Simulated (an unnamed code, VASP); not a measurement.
# Cross-check of TePtSe between VASP and the unnamed code, part 2 of 2

Wanted: the spread between two codes on one cell, functional and k mesh. The cell is taken from a series of runs on this material, whose earlier steps may have relaxed, scaled, displaced or heated it; both programs get it as it stands.

VASP 6.6.1 and the unnamed code.

So far: Set-up; the unnamed code: zone-centre phonons, PBEsol.

### 3. VASP: zone-centre phonons, PBEsol

Level of this step: PBEsol; plane waves and PAW (Pt, Se, Te) (VASP).

The same cell, functional and mesh now go to VASP, with its own data sets.

Lines of VASP's logs that name or quote its potential files are left out.

Contents of INCAR:

```
SYSTEM = TePtSe
PREC = Accurate
ENCUT = 500
EDIFF = 1E-08
NELM = 120
ISMEAR = 0
SIGMA = 0.01
LREAL = .FALSE.
ALGO = Normal
GGA = PS
NBANDS = 17
LASPH = .TRUE.
LORBIT = 11
LWAVE = .FALSE.
LCHARG = .FALSE.
ISIF = 2
LDIPOL = .TRUE.
IDIPOL = 3
DIPOL = 0.5 0.5 0.332
LVHAR = .TRUE.
IBRION = 8
GGA_COMPAT = .FALSE.
EFERMI = MIDGAP
NELMDL = -8
KPAR = 2
```

Contents of POSCAR:

```
TePtSe
1.0
    4.0326142119      0.0000000000      0.0000000000
   -2.0163071060      3.3260441441      0.0000000000
    0.0000000000      0.0000000000     30.0000000000
Pt Se Te
1 1 1
Direct
    0.0009162348      0.0018324696      0.3334234325
    0.3374095033      0.6748190065      0.3743909968
    0.6616742619      0.3233485238      0.2888522374
```

Contents of KPOINTS:

```
Automatic mesh
0
Gamma
9 9 1
0 0 0
```

Potentials, in the order of the species: Pt, Se and Te (PBE family, release 64).

On the command line:

```bash
$ mpirun -np 2 vasp_std
```

Numbers of over 12 decimals in the logs are rounded to 6 here.

Log:

```text
[banner, memory and clock lines left out]
running    2 mpi-ranks, on    1 nodes
 distrk:  each k-point on    1 cores,    2 groups
 distr:  one band on    1 cores,    1 groups

 POSCAR found type information on POSCAR PtSeTe
 POSCAR found :  3 types and       3 ions
|                                                                             |
|               ----> ADVICE to this user running VASP <----                  |
|                                                                             |
|     You enforced a specific xc type in the INCAR file but a different       |
|     [... a line on the potential file left out ...]
|     I HOPE YOU KNOW WHAT YOU ARE DOING!                                     |
|                                                                             |

 LDA part: xc-table for (Slater+PW92), standard interpolation
 POSCAR, INCAR and KPOINTS ok, starting setup
 FFT: planning ... GRIDC
 FFT: planning ... GRID_SOFT
 FFT: planning ... GRID
 WAVECAR not read
 entering main loop
       N       E                     dE             d eps       ncg     rms          rms(c)
DAV:   1     0.166258282362E+03    0.16626E+03   -0.63875E+03   850   0.858E+02
DAV:   2     0.394774309841E+01   -0.16231E+03   -0.15373E+03  1436   0.149E+02
DAV:   3    -0.156700736667E+02   -0.19618E+02   -0.19423E+02  1063   0.662E+01
DAV:   4    -0.160077437609E+02   -0.33767E+00   -0.33718E+00  1162   0.105E+01
DAV:   5    -0.160156993419E+02   -0.79556E-02   -0.79549E-02  1328   0.151E+00
DAV:   6    -0.160157592231E+02   -0.59881E-04   -0.59880E-04  1170   0.119E-01
DAV:   7    -0.160157607954E+02   -0.15723E-05   -0.15723E-05  1330   0.180E-02
DAV:   8    -0.160157608120E+02   -0.16599E-07   -0.16552E-07  1177   0.171E-03    0.120E+01
DAV:   9    -0.154347242561E+02    0.58104E+00   -0.44410E+00  1143   0.184E+01    0.753E+00
DAV:  10    -0.152937642050E+02    0.14096E+00   -0.13524E+00  1037   0.105E+01    0.299E+00
DAV:  11    -0.152347577831E+02    0.59006E-01   -0.12956E-01  1155   0.321E+00    0.699E-01
DAV:  12    -0.152303134869E+02    0.44443E-02   -0.31830E-02  1173   0.140E+00    0.232E-01
DAV:  13    -0.152303842076E+02   -0.70721E-04   -0.18629E-03  1179   0.302E-01    0.157E-01
DAV:  14    -0.152305348181E+02   -0.15061E-03   -0.53748E-04  1119   0.157E-01    0.759E-02
[...]
DAV:  24    -0.152305824856E+02   -0.18533E-05   -0.31158E-08   971   0.899E-04    0.277E-04
DAV:  25    -0.152305838614E+02   -0.13759E-05   -0.27409E-08   916   0.413E-04    0.321E-04
DAV:  26    -0.152305841943E+02   -0.33282E-06   -0.33388E-09   964   0.205E-04    0.751E-05
DAV:  27    -0.152305846303E+02   -0.43604E-06   -0.52745E-09   896   0.197E-04    0.124E-04
DAV:  28    -0.152305847402E+02   -0.10992E-06   -0.21925E-10   911   0.877E-05    0.341E-05
DAV:  29    -0.152305848249E+02   -0.84626E-07   -0.15198E-10   820   0.974E-05    0.244E-05
DAV:  30    -0.152305848620E+02   -0.37130E-07    0.26765E-10   866   0.463E-05    0.112E-05
DAV:  31    -0.152305848701E+02   -0.81445E-08    0.52983E-10   918   0.159E-05
   1 F= -.15230585E+02 E0= -.15230585E+02  d E =0.000000E+00
 Linear response reoptimize wavefunctions to high precision
DAV:   1    -0.152305848758E+02   -0.57187E-08    0.52269E-10   827   0.149E-05
DAV:   2    -0.152305848759E+02   -0.11823E-10    0.56236E-10   994   0.318E-06
 Linear response DOF=           9
 Linear response progress:
  Degree of freedom:   1/  9
       N       E                     dE             d eps       ncg     rms          rms(c)
RMM:   1    -0.255441866411E+00   -0.25544E+00   -0.25455E-01  2598   0.330E+00
RMM:   2    -0.249525458025E+00    0.59164E-02   -0.74025E-03  2141   0.509E-01    0.194E-01
RMM:   3    -0.249364208008E+00    0.16125E-03   -0.38322E-04  2112   0.121E-01    0.118E-01
RMM:   4    -0.249775813572E+00   -0.41161E-03   -0.61704E-04  2223   0.136E-01    0.198E-02
RMM:   5    -0.249736007561E+00    0.39806E-04   -0.36865E-05  2235   0.382E-02    0.913E-03
RMM:   6    -0.249725336021E+00    0.10672E-04   -0.78454E-06  2342   0.158E-02    0.199E-03
[...]
RMM:   8    -0.771163423642E-01   -0.47618E-06    0.76595E-09  2521   0.359E-04    0.807E-05
RMM:   9    -0.771164768827E-01   -0.13452E-06    0.59854E-09  2519   0.142E-04    0.331E-05
RMM:  10    -0.771164568241E-01    0.20059E-07   -0.11914E-08  2466   0.886E-05    0.911E-06
RMM:  11    -0.771164776068E-01   -0.20783E-07   -0.34348E-08  2594   0.364E-05    0.529E-06
RMM:  12    -0.771164993851E-01   -0.21778E-07   -0.15078E-08  2516   0.281E-05    0.248E-06
RMM:  13    -0.771165097111E-01   -0.10326E-07   -0.18381E-08  2504   0.258E-05    0.583E-07
RMM:  14    -0.771165096104E-01    0.10068E-09   -0.13491E-08  2369   0.239E-05    0.370E-07
 first order change of Fermi-energy  -0.10533E-02
 force on displaced ion       2 direction 1 :  -5.635   0.003  -0.001
 Linear response progress:
  Degree of freedom:   5/  9
       N       E                     dE             d eps       ncg     rms          rms(c)
RMM:   1    -0.772918941182E-01   -0.77292E-01    0.66373E-02  2020   0.148E+00
RMM:   2    -0.764785587847E-01    0.81334E-03   -0.25125E-03  1357   0.255E-01    0.104E-01
RMM:   3    -0.764398086678E-01    0.38750E-04   -0.11787E-04  1398   0.553E-02    0.588E-02
RMM:   4    -0.764436368876E-01   -0.38282E-05   -0.33594E-05  1484   0.336E-02    0.673E-03
[...]
RMM:  10    -0.103506428827E+00   -0.38382E-04   -0.10319E-06  1524   0.310E-03    0.825E-04
RMM:  11    -0.103524568958E+00   -0.18140E-04   -0.79295E-07  1566   0.187E-03    0.319E-04
RMM:  12    -0.103531117588E+00   -0.65486E-05    0.40000E-07  1577   0.933E-04    0.261E-04
RMM:  13    -0.103532174338E+00   -0.10568E-05   -0.62623E-07  1632   0.104E-03    0.860E-05
RMM:  14    -0.103532322440E+00   -0.14810E-06   -0.29240E-07  1621   0.361E-04    0.514E-05
RMM:  15    -0.103531587903E+00    0.73454E-06   -0.28411E-07  1651   0.331E-04    0.555E-05
RMM:  16    -0.103530511183E+00    0.10767E-05   -0.13158E-07  1633   0.170E-04    0.200E-05
RMM:  17    -0.103529819664E+00    0.69152E-06    0.15356E-08  1613   0.916E-05    0.111E-05
RMM:  18    -0.103529352770E+00    0.46689E-06    0.11062E-07  1600   0.656E-05    0.475E-06
RMM:  19    -0.103529226035E+00    0.12673E-06    0.49447E-08  1553   0.445E-05    0.360E-06
RMM:  20    -0.103529229325E+00   -0.32898E-08    0.32803E-09  1489   0.318E-05    0.104E-06
 first order change of Fermi-energy  -0.88530E+00
 force on displaced ion       2 direction 3 :   0.000  -0.195  -8.644
 Linear response progress:
  Degree of freedom:   7/  9
       N       E                     dE             d eps       ncg     rms          rms(c)
RMM:   1    -0.421601690952E-01   -0.42160E-01    0.36366E-02  3462   0.105E+00
RMM:   2    -0.416974474495E-01    0.46272E-03   -0.19945E-03  2359   0.226E-01    0.928E-02
RMM:   3    -0.416319866553E-01    0.65461E-04   -0.92870E-05  2255   0.571E-02    0.605E-02
RMM:   4    -0.415740840447E-01    0.57903E-04   -0.21361E-05  2394   0.307E-02    0.959E-03
RMM:   5    -0.415652257083E-01    0.88583E-05    0.49669E-08  2468   0.670E-03    0.454E-03
RMM:   6    -0.415595690116E-01    0.56567E-05   -0.19702E-07  2493   0.261E-03    0.148E-03
RMM:   7    -0.415592817089E-01    0.28730E-06   -0.86877E-08  2525   0.759E-04    0.738E-04
RMM:   8    -0.415592516532E-01    0.30056E-07   -0.26514E-08  2501   0.342E-04    0.341E-04
RMM:   9    -0.415592396374E-01    0.12016E-07    0.25662E-09  2521   0.145E-04    0.753E-05
RMM:  10    -0.415592527194E-01   -0.13082E-07    0.25850E-08  2498   0.717E-05    0.115E-05
RMM:  11    -0.415592746436E-01   -0.21924E-07   -0.48878E-09  2577   0.278E-05    0.593E-06
RMM:  12    -0.415592951845E-01   -0.20541E-07    0.30496E-09  2506   0.177E-05    0.316E-06
RMM:  13    -0.415593014949E-01   -0.63104E-08    0.66658E-09  2488   0.139E-05    0.948E-07
 first order change of Fermi-energy  -0.81341E-03
 force on displaced ion       3 direction 1 :  -7.939   0.002   0.000
 Linear response progress:
  Degree of freedom:   8/  9
       N       E                     dE             d eps       ncg     rms          rms(c)
RMM:   1    -0.414663911577E-01   -0.41466E-01    0.32591E-02  2106   0.105E+00
RMM:   2    -0.409620064315E-01    0.50438E-03   -0.19197E-03  1424   0.222E-01    0.909E-02
RMM:   3    -0.408964929929E-01    0.65513E-04   -0.96518E-05  1387   0.558E-02    0.588E-02
[... 8 lines left out ...]
RMM:  12    -0.408204661524E-01   -0.19741E-07   -0.52510E-08  1583   0.264E-05    0.649E-06
RMM:  13    -0.408204848774E-01   -0.18725E-07   -0.10742E-08  1536   0.219E-05    0.335E-06
RMM:  14    -0.408204854247E-01   -0.54734E-09   -0.21661E-08  1544   0.169E-05    0.204E-06
 first order change of Fermi-energy   0.37462E-02
 force on displaced ion       3 direction 2 :   0.000  -8.392  -0.298
 Linear response progress:
  Degree of freedom:   9/  9
       N       E                     dE             d eps       ncg     rms          rms(c)
RMM:   1    -0.762338263791E-01   -0.76234E-01    0.22778E-02  2323   0.111E+00
RMM:   2    -0.725856681187E-01    0.36482E-02   -0.26517E-03  1512   0.297E-01    0.217E-01
RMM:   3    -0.702755251779E-01    0.23101E-02   -0.12430E-02  1567   0.391E-01    0.185E-01
[... 3 lines left out ...]
RMM:   7    -0.688941711034E-01   -0.73566E-04   -0.24178E-06  1531   0.728E-03    0.606E-03
RMM:   8    -0.689412570046E-01   -0.47086E-04   -0.10877E-06  1526   0.408E-03    0.303E-03
RMM:   9    -0.689741651584E-01   -0.32908E-04   -0.10163E-06  1552   0.367E-03    0.139E-03
RMM:  10    -0.690167207349E-01   -0.42556E-04   -0.13134E-06  1517   0.296E-03    0.779E-04
RMM:  11    -0.690396736283E-01   -0.22953E-04   -0.17869E-06  1558   0.227E-03    0.284E-04
RMM:  12    -0.690441557222E-01   -0.44821E-05    0.70238E-07  1580   0.727E-04    0.204E-04
RMM:  13    -0.690478604415E-01   -0.37047E-05   -0.18764E-06  1602   0.967E-04    0.123E-04
RMM:  14    -0.690466596351E-01    0.12008E-05    0.49898E-07  1636   0.439E-04    0.677E-05
[...]
RMM:  20    -0.690438014728E-01    0.79020E-07    0.11027E-08  1569   0.320E-05    0.282E-06
RMM:  21    -0.690438220696E-01   -0.20597E-07    0.12263E-08  1502   0.216E-05    0.123E-06
RMM:  22    -0.690438886692E-01   -0.66600E-07   -0.52766E-09  1514   0.209E-05    0.206E-06
RMM:  23    -0.690439257037E-01   -0.37034E-07   -0.10635E-08  1500   0.197E-05    0.178E-06
RMM:  24    -0.690439557353E-01   -0.30032E-07   -0.89509E-09  1497   0.196E-05    0.330E-07
RMM:  25    -0.690439694739E-01   -0.13739E-07   -0.12658E-09  1474   0.194E-05    0.446E-07
RMM:  26    -0.690439824704E-01   -0.12996E-07   -0.68030E-09  1474   0.194E-05    0.458E-07
RMM:  27    -0.690439830583E-01   -0.58791E-09   -0.95036E-09  1463   0.193E-05    0.144E-07
 first order change of Fermi-energy   0.24544E+00
 force on displaced ion       3 direction 3 :   0.000  -0.303  -9.695
 Linear response finished
```

OUTCAR, selected parts (step 3):

```text
ion  position               nearest neighbor table
   1  0.001  0.002  0.333-   2 2.55   2 2.60   2 2.60   3 2.62   3 2.65   3 2.65
   2  0.337  0.675  0.374-   1 2.55   1 2.60   1 2.60
   3  0.662  0.323  0.289-   1 2.62   1 2.65   1 2.65

  LATTYP: Found a base centered orthorhombic cell.
 ALAT       =     4.0326142119
 B/A-ratio  =     1.6495721977
 C/A-ratio  =     7.4393429234

 Subroutine GETGRP returns: Found  2 space group operations
 (whereof  2 operations were pure point group operations)

The static configuration has the point symmetry C_1h.

 Found     25 irreducible k-points:

   k-points           NKPTS =     25   k-points in BZ     NKDIM =     25   number of bands    NBANDS=     17

   dimension x,y,z NGX =    30 NGY =   28 NGZ =  224
   dimension x,y,z NGXF=    60 NGYF=   56 NGZF=  448

   ENCUT  =  500.0 eV  36.75 Ry    6.06 a.u.   7.35  7.09 54.70*2*pi/ulx,y,z

   NELECT =      22.0000    total number of electrons

 k-points in reciprocal lattice and weights: Automatic mesh
   0.00000000  0.00000000  0.00000000       0.012
   0.11111111 -0.00000000  0.00000000       0.049
   0.22222222 -0.00000000  0.00000000       0.049
   0.33333333 -0.00000000  0.00000000       0.049
   0.44444444 -0.00000000  0.00000000       0.049
   0.00000000  0.11111111  0.00000000       0.025
   0.11111111  0.11111111  0.00000000       0.049
   0.22222222  0.11111111  0.00000000       0.049
   0.33333333  0.11111111  0.00000000       0.049
[...]
0.00000000  0.44444444  0.00000000       0.025
   0.11111111  0.44444444  0.00000000       0.025

 dipolmoment           0.000000      0.000000      0.055543 electrons x Angstroem

 average (electrostatic) potential at core
       1 -77.3128       2 -61.2838       3 -97.5135

  Total       -2.7096304     -0.7204314     -0.0119303      0.0000000     -0.0011762      0.0000000
  in kB      -10.7890869     -2.8685822     -0.0475035      0.0000000     -0.0046833      0.0000000
  external PRESSURE =      -4.5683909 kB  Pullay stress =       0.0000000 kB

  energy-cutoff  :      500.00
  volume of cell :      402.38
      direct lattice vectors                 reciprocal lattice vectors
     4.032614212  0.000000000  0.000000000     0.247978097  0.150328732  0.000000000
    -2.016307106  3.326044144  0.000000000     0.000000000  0.300657465  0.000000000
     0.000000000  0.000000000 30.000000000     0.000000000  0.000000000  0.033333333

 POSITION                                       TOTAL-FORCE (eV/Angst)
 -----------------------------------------------------------------------------------
     -0.00000      0.00609     10.00270         0.000000     -0.002003     -0.004028
      0.00000      2.24448     11.23173        -0.000000      0.000413      0.002668
      2.01631      1.07547      8.66557        -0.000000      0.001590      0.001360
 -----------------------------------------------------------------------------------
    total drift:                                0.000002      0.000026     -0.000242

 Eigenvectors and eigenvalues of the dynamical matrix
 ----------------------------------------------------

   1 f  =    6.137672 THz    38.564131 2PiTHz  204.730702 cm-1    25.383361 meV
             X         Y         Z           dx          dy          dz
     -0.000000  0.006095 10.002703     0.000000   -0.197445   -0.623338
      0.000000  2.244478 11.231730    -0.000000    0.168404    0.684574
      2.016307  1.075471  8.665567    -0.000000    0.111646    0.250997

   2 f  =    5.671119 THz    35.632689 2PiTHz  189.168157 cm-1    23.453852 meV
             X         Y         Z           dx          dy          dz
     -0.000000  0.006095 10.002703    -0.000000    0.668185   -0.153700
      0.000000  2.244478 11.231730     0.000000   -0.563269    0.256885
      2.016307  1.075471  8.665567     0.000000   -0.382845   -0.008502

   3 f  =    5.378291 THz    33.792802 2PiTHz  179.400492 cm-1    22.242816 meV
             X         Y         Z           dx          dy          dz
     -0.000000  0.006095 10.002703    -0.714729   -0.000000    0.000000
      0.000000  2.244478 11.231730     0.493803    0.000000   -0.000000
      2.016307  1.075471  8.665567     0.495298    0.000000    0.000000

   4 f  =    5.073582 THz    31.878256 2PiTHz  169.236481 cm-1    20.982640 meV
             X         Y         Z           dx          dy          dz
     -0.000000  0.006095 10.002703     0.000000    0.056865   -0.296899
      0.000000  2.244478 11.231730    -0.000000   -0.112716   -0.519271
      2.016307  1.075471  8.665567    -0.000000    0.018284    0.791161

   5 f  =    4.561721 THz    28.662135 2PiTHz  152.162617 cm-1    18.865752 meV
             X         Y         Z           dx          dy          dz
     -0.000000  0.006095 10.002703    -0.000000    0.160405   -0.021927
      0.000000  2.244478 11.231730    -0.000000    0.667082   -0.043204
      2.016307  1.075471  8.665567     0.000000   -0.723101    0.063634

   6 f  =    4.308507 THz    27.071149 2PiTHz  143.716329 cm-1    17.818546 meV
             X         Y         Z           dx          dy          dz
     -0.000000  0.006095 10.002703    -0.058816   -0.000000    0.000000
      0.000000  2.244478 11.231730    -0.748102   -0.000000    0.000000
      2.016307  1.075471  8.665567     0.660972    0.000000   -0.000000

   7 f/i=    0.000588 THz     0.003696 2PiTHz    0.019619 cm-1     0.002432 meV
             X         Y         Z           dx          dy          dz
     -0.000000  0.006095 10.002703     0.696924    0.000000    0.000000
      0.000000  2.244478 11.231730     0.443285    0.000000    0.000000
      2.016307  1.075471  8.665567     0.563734    0.000000    0.000000

   8 f/i=    0.000823 THz     0.005173 2PiTHz    0.027463 cm-1     0.003405 meV
             X         Y         Z           dx          dy          dz
     -0.000000  0.006095 10.002703     0.000000   -0.696836   -0.000373
      0.000000  2.244478 11.231730     0.000000   -0.443468   -0.000178
      2.016307  1.075471  8.665567     0.000000   -0.563698   -0.000325

   9 f/i=    0.079848 THz     0.501700 2PiTHz    2.663442 cm-1     0.330225 meV
             X         Y         Z           dx          dy          dz
     -0.000000  0.006095 10.002703    -0.000000   -0.000332    0.706538
      0.000000  2.244478 11.231730    -0.000000   -0.000857    0.440295
      2.016307  1.075471  8.665567    -0.000000    0.000159    0.554024

 ELASTIC MODULI CONTR FROM IONIC RELAXATION (kBar)
 Direction    XX          YY          ZZ          XY          YZ          ZX
 --------------------------------------------------------------------------------
 XX        -122.2928    -75.6555   -119.1722      0.0000     45.9866     -0.0000
 YY         -75.6555   -149.2288   -125.2090      0.0000    -69.8520      0.0000
 ZZ        -119.1722   -125.2090   -143.8184      0.0000     -2.0237      0.0000
 XY           0.0000      0.0000      0.0000    -25.6453      0.0000     46.9517
 YZ          45.9866    -69.8520     -2.0237      0.0000   -116.9962      0.0000
 ZX          -0.0000      0.0000      0.0000     46.9517      0.0000    -90.1628
 --------------------------------------------------------------------------------

 vacuum level on the upper side and lower side of the slab         2.394         1.645
```

### 4. Side by side

Known differences besides the potentials themselves: fixed occupations in the unnamed code, narrow Gaussian smearing in VASP; the unnamed code cuts the interaction across the vacuum, VASP repeats the sheet with a dipole correction; the data sets hold 50 valence electrons in the unnamed code (on its PAW soft_1 files) and 22 in VASP; the cutoff is 420 eV in the unnamed code and 500 eV in VASP; the unnamed code makes its cores anew for this functional, VASP keeps those of its PBE data sets. Total energies have different zeros and are not compared.

The two programs side by side:

```tsv
quantity	unnamed code	VASP	difference
optical mode 1 (cm⁻¹)	143.6	143.7	-0.12 %
optical mode 2 (cm⁻¹)	152.1	152.2	-0.05 %
optical mode 3 (cm⁻¹)	169.0	169.2	-0.13 %
optical mode 4 (cm⁻¹)	179.0	179.4	-0.24 %
optical mode 5 (cm⁻¹)	188.8	189.2	-0.22 %
optical mode 6 (cm⁻¹)	204.0	204.7	-0.36 %
```

Modes are paired by rising frequency, not by their patterns, so a pair may set unlike modes beside each other; they are those without the splitting of longitudinal modes. With vacuum in the cell, a pressure given here is an average over mostly empty space and none of the material.

### 5. Outcome

```
r.m.s. difference of the optical zone-centre modes, each program's sorted by frequency (zone-centre phonons, PBEsol) : 0.40 cm⁻¹
```

The r.m.s. difference of the optical zone-centre modes, each program's sorted by frequency is 0.40 cm⁻¹ (zone-centre phonons, PBEsol). The data sets hold unlike numbers of valence electrons (50 in the unnamed code and 22 in VASP), so part of the differences comes from the potentials. How closely two codes agree says nothing of how well the functional describes the real material.

### A check: the dipole correction in a response run

The input of VASP's phonon run in step 3 combines linear response (IBRION = 8) with the dipole correction (LDIPOL). VASP doesn't warn of that, but in this version the combination can spoil the modes that move atoms along the normal.

The rerun leaves the dipole correction out. Changes to INCAR:

```diff
-LDIPOL = .TRUE.
-IDIPOL = 3
-DIPOL = 0.5 0.5 0.332
-LVHAR = .TRUE.
-KPAR = 2
+KPAR = 4
```

KPAR shares the k points among the ranks. The runs of the test:

| run | LDIPOL |
| --- | --- |
| first run | on |
| rerun | off |
| finite displacements | on |

The modes in cm⁻¹, with imaginary ones negative and each column sorted, so that a row need not be the same vibration throughout:

| no. | first run | rerun | finite displacements | unnamed code, unchanged |
| --- | --- | --- | --- | --- |
| 1 | -2.7 | 0.0 | 0.0 | 0.0 |
| 2 | 0.0 | 0.0 | 0.0 | 0.0 |
| 3 | 0.0 | 0.0 | 0.0 | 0.0 |
| 4 | 143.7 | 143.7 | 143.7 | 143.6 |
| 5 | 152.2 | 152.2 | 152.2 | 152.1 |
| 6 | 169.2 | 169.5 | 169.4 | 169.0 |
| 7 | 179.4 | 179.4 | 179.5 | 179.0 |
| 8 | 189.2 | 189.2 | 189.2 | 188.8 |
| 9 | 204.7 | 204.4 | 204.4 | 204.0 |

Finite displacements (IBRION = 6) are an independent check, and do work with the dipole correction. Row by row, the rerun and that check differ by at most 0.1 cm⁻¹. The first run was on 2 MPI ranks of AMD EPYC 9R45 (Zen 5), shared host. The new runs used another build of VASP 6.6.1, on 4 MPI ranks of AMD EPYC (Zen 4) in a virtual machine, shared host.

Row by row, the first run and the rerun differ by at most 2.7 cm⁻¹. Row by row, the rerun and the unnamed code differ by at most 0.5 cm⁻¹. The other numbers above are still those of the first settings.

[Lines on the potential files, build, host, timing and source positions are cut from VASP's logs without a mark.]

[Logs are printed without paths, hosts, clocks, repeated set-up lines and the standing remarks that a program may print on its own settings, such as how far it seeks lower states.]

[Hosts, paths, dates, database ids (printed as entryN), source tags and the programs' standing remarks are cut or masked in the printed files.]
